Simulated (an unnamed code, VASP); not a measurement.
# ZrS2 in two plane-wave programs, part 2 of 2

One calculation is typed for both programs; each brings its own data sets and cutoff. How far apart do they land?

VASP 6.6.1 and the unnamed code.

So far: The starting structure; VASP: G0W0 gap, PBE.

## 3. The unnamed code: G0W0 gap, PBE

Level of this step: the unnamed code beside VASP: G0W0 on Kohn-Sham DFT, plane waves, PBE, G0W0 (unnamed code).

The unnamed code runs on its default PAW (the set named soft_2) files.

The same cell, functional and mesh now go to the unnamed code, which takes its cutoff from its data sets.

File input.yaml:

```yaml
crystal:
  lattice:
    - [3.5933298766, 0.0, 0.0]
    - [-1.7966649383, 3.1119149572, 0.0]
    - [0.0, 0.0, 5.7909050506]
  atoms:
    - { symbol: Zr, position: [0.0, 0.0, 0.0] }
    - { symbol: S, position: [0.6666666667, 0.3333333333, 0.7494213467] }
    - { symbol: S, position: [0.3333333333, 0.6666666667, 0.2505786533] }
hamiltonian:
  xc: pbe
  pseudopotentials: { kind: paw }
kpoints:
  mp_grid: { grid: [6, 6, 4] }
scf:
  occupations: { method: fixed }
gw:
  n_empty_bands: 268
  ecut_chi: 150.0
  qp_bands: [v2, c2]
  qp_kpoints: band_edges
  screening: { model: contour_deformation }
```

Command:

```sh
> dft run input.yaml --threads 4 --pin off --max-ram 9216MiB --backend cpu --events-out ev --progress --plain --runs-dir out
```

Numbers of over 12 decimals in the logs are rounded to 6 here.

The log of the run:

```text
Engine: dft, aarch64-unknown-linux-gnu
Pseudopotentials: kind: paw
Pseudopotential: Zr, paw, valence charge 12, recommended cutoff 420 eV (normal), Zr.paw
Pseudopotential: S, paw, valence charge 6, recommended cutoff 420 eV (normal), S.paw
Functional definition: PBE
  parameter kappa = 0.804
  parameter beta = 0.066725
  exchange = pbe_x(kappa = kappa, mu = beta*pi^2/3)
  correlation = pbe_c(beta = beta)
Crystal: 3 atoms, lattice volume = 64.755 Å³
Basis set: ecut = 420 eV, 1243 PW (Γ)
Bands: 16, of which v1, the nominal top of the filled ones, is band 12 counted from 1 (11 counted from 0)
Symmetry: 12 space group operations
Space group: P-3m1 (ITA 164), of the structure as read, at distance tolerance 4.0e-5 Å
k-points: 24 of 144
Non-local potential: Zr, projectors of the file, l = 0: 3, l = 1: 2, l = 2: 2, l = 3: 2
Non-local potential: S, projectors of the file, l = 0: 2, l = 1: 2, l = 2: 2
PAW form: soft (Blöchl's): semilocal exchange-correlation on the pseudo side does not see the compensation charge
PAW one-centre angular grid: Zr, 590 points (default); XC on 64 Gauss nodes
PAW one-centre angular grid: S, 110 points (default); XC on 64 Gauss nodes
Initial density: superposition of atomic densities (neutral atoms: chi_scale 0, normalization atom), corrected by the library's trained network
Initial wavefunctions: pseudopotential atomic-orbital guess
Functional: x = pbe(κ = 0.804, μ = 0.219515), c = pbe(β = 0.066725)
SCF iter   1: F=—  HF=-5992.536059 eV  |F-HF|=—  |Δ(HF+E_count)|=         —  Δρ=1.36e-3  dr2=1.61e-3  ethr=1.77e-3  ⟨swp⟩=4.9  Hψ=1892  notcnv=0  defer=37
preconditioner: auto → Resta (q_TF=auto, 2.312 Å⁻¹)  ε∞=6.3  [insulator: Δε(μ)=0.748 eV  Ē_g=8.013 eV  n_scr=22 (ndim 8)  ℏωp=18.5 eV  f_vac=0.011  ε∞_Penn≈6.3]
SCF iter   2: F=—  HF=-5992.534983 eV  |F-HF|=—  |Δ(HF+E_count)|=   1.08e-3  Δρ=7.08e-4  dr2=4.22e-4  ethr=6.70e-6  ⟨swp⟩=2.2  Hψ=893  notcnv=0  defer=45
SCF iter   3: F=—  HF=-5992.535171 eV  |F-HF|=—  |Δ(HF+E_count)|=   1.87e-4  Δρ=1.53e-4  dr2=2.27e-5  ethr=1.76e-6  ⟨swp⟩=2.0  Hψ=574  notcnv=0  defer=45
SCF iter   4: F=—  HF=-5992.535176 eV  |F-HF|=—  |Δ(HF+E_count)|=   4.97e-6  Δρ=9.19e-5  dr2=1.55e-5  ethr=9.48e-8  ⟨swp⟩=2.2  Hψ=562  notcnv=0
SCF iter   5: F=—  HF=-5992.535174 eV  |F-HF|=—  |Δ(HF+E_count)|=   1.53e-6  Δρ=3.23e-5  dr2=2.05e-6  ethr=6.45e-8  ⟨swp⟩=2.0  Hψ=471  notcnv=0
SCF iter   6: F=-5992.535174 eV  HF=-5992.535174 eV  |F-HF|=4.90e-8  |Δ(HF+E_count)|=   2.61e-7  Δρ=6.09e-6  dr2=2.83e-8  ethr=4.17e-10  ⟨swp⟩=3.5  Hψ=1434  notcnv=0
SCF 1 converged in 6 iterations: F = -5992.535174 eV  dr2 = 2.83e-8
  greatest PAW one-centre occupation: 0.995 electrons in one spin orbital (limit 2), on the Zr atom at site 0 (counted from 0), in its partial waves of l = 0
NSCF: frozen V_eff on 24 k-points
G₀W₀ screening: q 1/24
G₀W₀ screening: q 2/24 (q-point 16)
G₀W₀ screening: q 3/24 (q-point 18)
G₀W₀ screening: q 4/24 (q-point 19)
G₀W₀ screening: q 5/24 (q-point 20)
G₀W₀ screening: q 6/24 (q-point 21)
G₀W₀ screening: q 7/24 (q-point 4)
G₀W₀ screening: q 8/24 (q-point 5)
G₀W₀ screening: q 9/24 (q-point 6)
G₀W₀ screening: q 10/24 (q-point 7)
G₀W₀ screening: q 11/24 (q-point 8)
G₀W₀ screening: q 12/24 (q-point 9)
G₀W₀ screening: q 13/24 (q-point 10)
G₀W₀ screening: q 14/24 (q-point 11)
G₀W₀ screening: q 15/24 (q-point 13)
G₀W₀ screening: q 16/24 (q-point 15)
G₀W₀ screening: q 17/24
G₀W₀ screening: q 18/24 (q-point 23)
G₀W₀ screening: q 19/24 (q-point 12)
G₀W₀ screening: q 20/24 (q-point 14)
G₀W₀ screening: q 21/24 (q-point 2)
G₀W₀ screening: q 22/24
G₀W₀ screening: q 23/24 (q-point 24)
G₀W₀ screening: q 24/24 (q-point 3)
G₀W₀ self-energy: k 1/16
G₀W₀ self-energy: k 2/16
G₀W₀ self-energy: k 3/16
G₀W₀ self-energy: k 4/16
G₀W₀ self-energy: k 5/16
G₀W₀ self-energy: k 6/16
G₀W₀ self-energy: k 7/16
G₀W₀ self-energy: k 8/16
G₀W₀ self-energy: k 9/16
G₀W₀ self-energy: k 10/16
G₀W₀ self-energy: k 11/16
G₀W₀ self-energy: k 12/16
G₀W₀ self-energy: k 13/16
G₀W₀ self-energy: k 14/16
G₀W₀ self-energy: k 15/16
G₀W₀ self-energy: k 16/16
SCF converged after 6 iterations
Free energy (F): -5992.535174 eV
Harris-Foulkes:  -5992.535174 eV  (|F-HF|=4.90e-8)
Internal energy: -5992.535174 eV  (E = F + TS)
E sigma→0 (E₀):  -5992.535174 eV
Fermi energy:    7.781444 eV
--- Per-component energies (eV) ---
  E_band       = -149.818611
  E_kinetic    = 549.842560
  E_local      = -1256.312890  (includes V_loc(G=0)·N_el)
  E_nonlocal   = 134.771662
  E_hartree    = 439.860287
  E_xc         = -357.995484
  E_vxc        = -368.487880  (∫ρ·V_xc dr)
  E_paw        = -4153.984383  (= ΣΔE_a)
  E_vpaw       = -89.351279  (= ΣTr[D̂ρ^β])
  E_aug_tail   = 0.000026  (compensation charges beyond the density's cutoff)
  E_ewald      = -1348.716953
  E_smearing   = -0.000000  (= −TS)
  E_closure    = 0.000000  (closes the sum)
  Σ components = -5992.535174   (vs F -5992.535174, Δ=0.00e0)
--- Band table (eV; the first three rows and the last of 24) ---
  k-point 0: bands = [... 8 lower, 4.8774, 7.6912, 7.6912, 7.7814, 9.3321, 9.3321, 10.0290, 12.7152]
  k-point 1: bands = [... 8 lower, 4.9008, 6.8285, 7.6054, 7.6054, 9.3104, 9.3104, 10.3586, 12.9403]
  k-point 2: bands = [... 8 lower, 4.9250, 5.7414, 7.5221, 7.5221, 9.2883, 9.2883, 10.5171, 13.1849]
  k-point 23: bands = [... 8 lower, 4.5863, 5.5862, 5.8301, 5.8301, 10.1922, 10.6426, 10.6426, 13.5937]
--- G₀W₀: contour deformation, 7 samples at zero and on the imaginary axis and 1 off it, 144 q-points, 268 empty bands' worth ---
  eigenvalues of the whole cell's RPA ε∞ on this k-mesh (on a slab, of 1 + 4πα/V) = 5.9996, 14.0168, 14.0168; static W/v taken at q = 0 is 0.083495
  gw.qp_kpoints: band_edges: 16 of 24 stored k-points solved, in 1 pass; an edge of the gap read off the rows below is read off those points alone
    valence top: of the k-points left out ik 14 came nearest to being solved in a further pass, in band 12 (counted from 1, as in the quasiparticle table): it holds the edge there only if its correction is more favourable than any solved in that band by at least 0.558 eV; those differ by 0.142 eV
    conduction bottom: of the k-points left out ik 6 came nearest to being solved in a further pass, in band 13 (counted from 1, as in the quasiparticle table): it holds the edge there only if its correction is more favourable than any solved in that band by at least 0.752 eV; those differ by 0.168 eV
    ik  band        ε_KS         Σx   Σc(E_QP)       V_xc       Z   E_QP_lin       E_QP  E_QP is
     0    11      7.6912   -18.2461     1.6302   -16.0943  0.7376     7.1637     7.1697  root
     0    12      7.7814   -17.9770     1.6724   -15.7834  0.7331     7.2541     7.2603  root
     0    13      9.3321   -10.5492    -5.0592   -16.0649  0.7385     9.7943     9.7886  root
     0    14      9.3321   -10.5492    -5.0592   -16.0649  0.7385     9.7943     9.7886  root
     1    11      7.6054   -18.1951     1.6691   -16.0007  0.7365     7.0737     7.0800  root
     1    12      7.6054   -18.1951     1.6691   -16.0007  0.7365     7.0737     7.0800  root
     1    13      9.3104   -10.5068    -5.0457   -16.0054  0.7391     9.7689     9.7633  root
     1    14      9.3104   -10.5068    -5.0457   -16.0054  0.7391     9.7689     9.7633  root
     2    11      7.5221   -18.1545     1.7111   -15.9133  0.7354     6.9855     6.9921  root
     2    12      7.5221   -18.1545     1.7111   -15.9133  0.7354     6.9855     6.9921  root
     2    13      9.2883   -10.4634    -5.0319   -15.9448  0.7396     9.7431     9.7378  root
     2    14      9.2883   -10.4634    -5.0319   -15.9448  0.7396     9.7431     9.7378  root
     3    11      7.0418   -17.7419     1.5866   -15.6701  0.7322     6.5507     6.5567  root
     3    12      7.6690   -18.0785     1.7423   -15.8251  0.7303     7.1519     7.1580  root
     3    13      9.3293   -10.4382    -4.7688   -15.5861  0.7379     9.7122     9.7084  root
     3    14     10.0896   -10.9268    -5.1960   -16.5336  0.7214    10.5061    10.5003  root
     4    11      7.1050   -17.7385     1.5306   -15.7285  0.7334     6.6200     6.6256  root
     4    12      7.3237   -17.8712     1.8069   -15.5483  0.7281     6.8007     6.8078  root
     4    13      9.2913   -10.3702    -4.7925   -15.5465  0.7391     9.6788     9.6750  root
     4    14     10.0928   -10.9803    -5.1486   -16.5315  0.7218    10.5008    10.4953  root
     5    11      6.6773   -17.6403     2.1341   -14.9665  0.7171     6.1268     6.1376  root
     5    12      6.9613   -17.6708     1.6243   -15.5541  0.7309     6.4625     6.4689  root
     5    13      9.2838   -10.4064    -4.7336   -15.5116  0.7402     9.6589     9.6554  root
     5    14     10.0983   -10.9780    -5.1871   -16.5743  0.7212    10.5134    10.5076  root
[...]
20    11      5.6573   -18.2968     2.5488   -15.2440  0.6963     5.1453     5.1535  root
    20    12      6.2721   -17.9601     2.3916   -15.0082  0.7106     5.6999     5.7118  root
    20    13      9.6003   -10.7515    -4.6174   -15.6870  0.7314     9.9212     9.9184  root
    20    14     10.6477   -10.4394    -5.5598   -16.4268  0.7151    11.0817    11.0753  root
    23    11      5.8301   -18.4544     2.4299   -15.5766  0.6947     5.3762     5.3822  root
    23    12      5.8301   -18.4544     2.4299   -15.5766  0.6947     5.3762     5.3822  root
    23    13     10.1922   -10.2171    -5.6331   -16.3029  0.7236    10.6522    10.6449  root
    23    14     10.6426   -10.2508    -5.5010   -16.1521  0.7135    11.0489    11.0430  root
```

The job ended after 3.1 min (4 threads of Arm Neoverse V1, shared host; peak memory 0.83 GiB; 12 min of CPU time).

## 4. Differences

Known differences besides the PAW data sets themselves: the two programs' PAW sets differ in cores and partial waves, which matters most in GW; the cutoff is 420 eV in the unnamed code and 370 eV in VASP; the unnamed code integrates over frequency by contour deformation, VASP on a grid of NOMEGA points. Total energies have different zeros and are not compared.

Both answers:

| quantity | unnamed code | VASP | difference |
| --- | --- | --- | --- |
| G0W0 gap on the mesh (eV) | 1.58 | 1.74 | -0.16 |
| PBE gap under it (eV) | 0.74 | 0.74 | 0.00 |

## 5. What moves the difference

The difference is large enough to ask for its cause, so further runs change the set-up of one program at a time, as the table lists.

| run | difference in G0W0 gap on the mesh (eV) |
| --- | --- |
| as above | -0.16 |
| unnamed code's larger PAW set (cutoff 580 eV) | -0.17 |
| norm-conserving potentials (cutoff 898 eV) | -0.17 |

Wall times of the further runs, in the table's order: the unnamed code 3.6 min and the unnamed code 4.4 min, on 4 threads of Arm Neoverse V1, shared host.

## 6. What came out

- difference in G0W0 gap on the mesh (G0W0 gap, PBE): -0.16 eV

The difference in G0W0 gap on the mesh is -0.16 eV (G0W0 gap, PBE), beyond the 0.15 eV picked in this series as the mark of a large difference. For G0W0 gap, PBE: no further run halves the difference in G0W0 gap on the mesh; only the unnamed code's side was varied, and the unnamed code's runs with other potentials lie closer to each other than to VASP, which for this quantity points to VASP's side; this was not tested here. How closely two codes agree says nothing of how well the functional describes the real material.

## Correction: the frequency grid was too coarse

The run discussed here is from an earlier part, so its input isn't shown above.

One thing was left open. The log of VASP's G0W0 run says:

```text
 -----------------------------------------------------------------------------
|                                                                             |
|           W    W    AA    RRRRR   N    N  II  N    N   GGGG   !!!           |
|           W    W   A  A   R    R  NN   N  II  NN   N  G    G  !!!           |
|           W    W  A    A  R    R  N N  N  II  N N  N  G       !!!           |
|           W WW W  AAAAAA  RRRRR   N  N N  II  N  N N  G  GGG   !            |
|           WW  WW  A    A  R   R   N   NN  II  N   NN  G    G                |
|           W    W  A    A  R    R  N    N  II  N    N   GGGG   !!!           |
|                                                                             |
|     Automatic setting of frequency mesh for GW failed. Frequency mesh       |
|     properly not suitable for determining QP energies. Consider             |
|     increasing number of kpoints.                                           |
|                                                                             |
 -----------------------------------------------------------------------------
```

The input set NOMEGA = 48 and nothing else about the grid, which reaches 312 eV with a spacing of 0.61 eV near 10 eV. Its first step, 0.74 eV, is too large beside a starting gap of 0.74 eV. The warning suggests more k points, but the grid itself can be refined on the same mesh. Unless CSHIFT is set, fewer frequencies also mean a wider broadening of the response, and a wide broadening shifts the quasiparticle levels.

The rerun takes more frequencies, sets the end of the grid's dense part (OMEGAMAX), and fixes CSHIFT so that grid and broadening can be tested one at a time. After a fresh ground state and empty bands, the GW step runs with these changes:

```diff
-NOMEGA = 48
+NOMEGA = 384
+MAXMEM = 1400
+OMEGAMAX = 30
+CSHIFT = 0.2
```

MAXMEM only caps each rank's memory. One finer run alone wouldn't show convergence, so it is part of a series:

| run | NOMEGA | OMEGAMAX (eV) | CSHIFT (eV) | spacing near 10 eV (eV) | grid warning | gap (eV) |
| --- | --- | --- | --- | --- | --- | --- |
| first run | 48 | default | default | 0.61 | yes | 1.742 |
| the same again | 48 | default | default | 0.61 | yes | 1.742 |
| test | 192 | 30 | 0.4 | 0.30 | no | 1.609 |
| test | 192 | 30 | 0.2 | 0.30 | no | 1.583 |
| rerun | 384 | 30 | 0.2 | 0.15 | no | 1.585 |

Doubling the grid from 192 to 384 points moves the gap by 2 meV, and the warning is gone. Halving the broadening from 0.4 to 0.2 eV moves it by 26 meV. That leaves about 0.02 eV of doubt from the frequency integration. The first run was on 8 MPI ranks of AMD EPYC 7R43 (Zen 3), shared host. The new runs used another build of VASP 6.6.1, on 14 MPI ranks of AMD EPYC (Zen 4) in a virtual machine, shared host.

The quasiparticle gap on this mesh is 1.59 eV, not 1.74 eV: the first grid put it 0.16 eV (10 %) too high. The GW correction to the starting gap is +0.84 eV in place of +1.00 eV. Any other number that rests on VASP's first quasiparticle levels is still that of the coarse grid. Convergence in the bands, the response cutoff and the k mesh is a separate matter, which this test doesn't settle.

Beside the unnamed code, whose run is unchanged:

| quantity (eV) | unnamed code | VASP, first | VASP, rerun | difference, first | difference, rerun |
| --- | --- | --- | --- | --- | --- |
| G0W0 gap | 1.58 | 1.74 | 1.59 | -0.16 | 0.00 |

The two programs' G0W0 gaps were 0.16 eV apart, and now agree to 0.01 eV. Most of the first difference came from VASP's frequency grid.

[Lines on the potential files, build, host, timing and source positions are cut from VASP's logs without a mark.]

[Logs are printed without paths, hosts, clocks, repeated set-up lines and the standing remarks that a program may print on its own settings, such as how far it seeks lower states.]

[Hosts, paths, dates, database ids (printed as entryN), source tags and the programs' standing remarks are cut or masked in the printed files.]
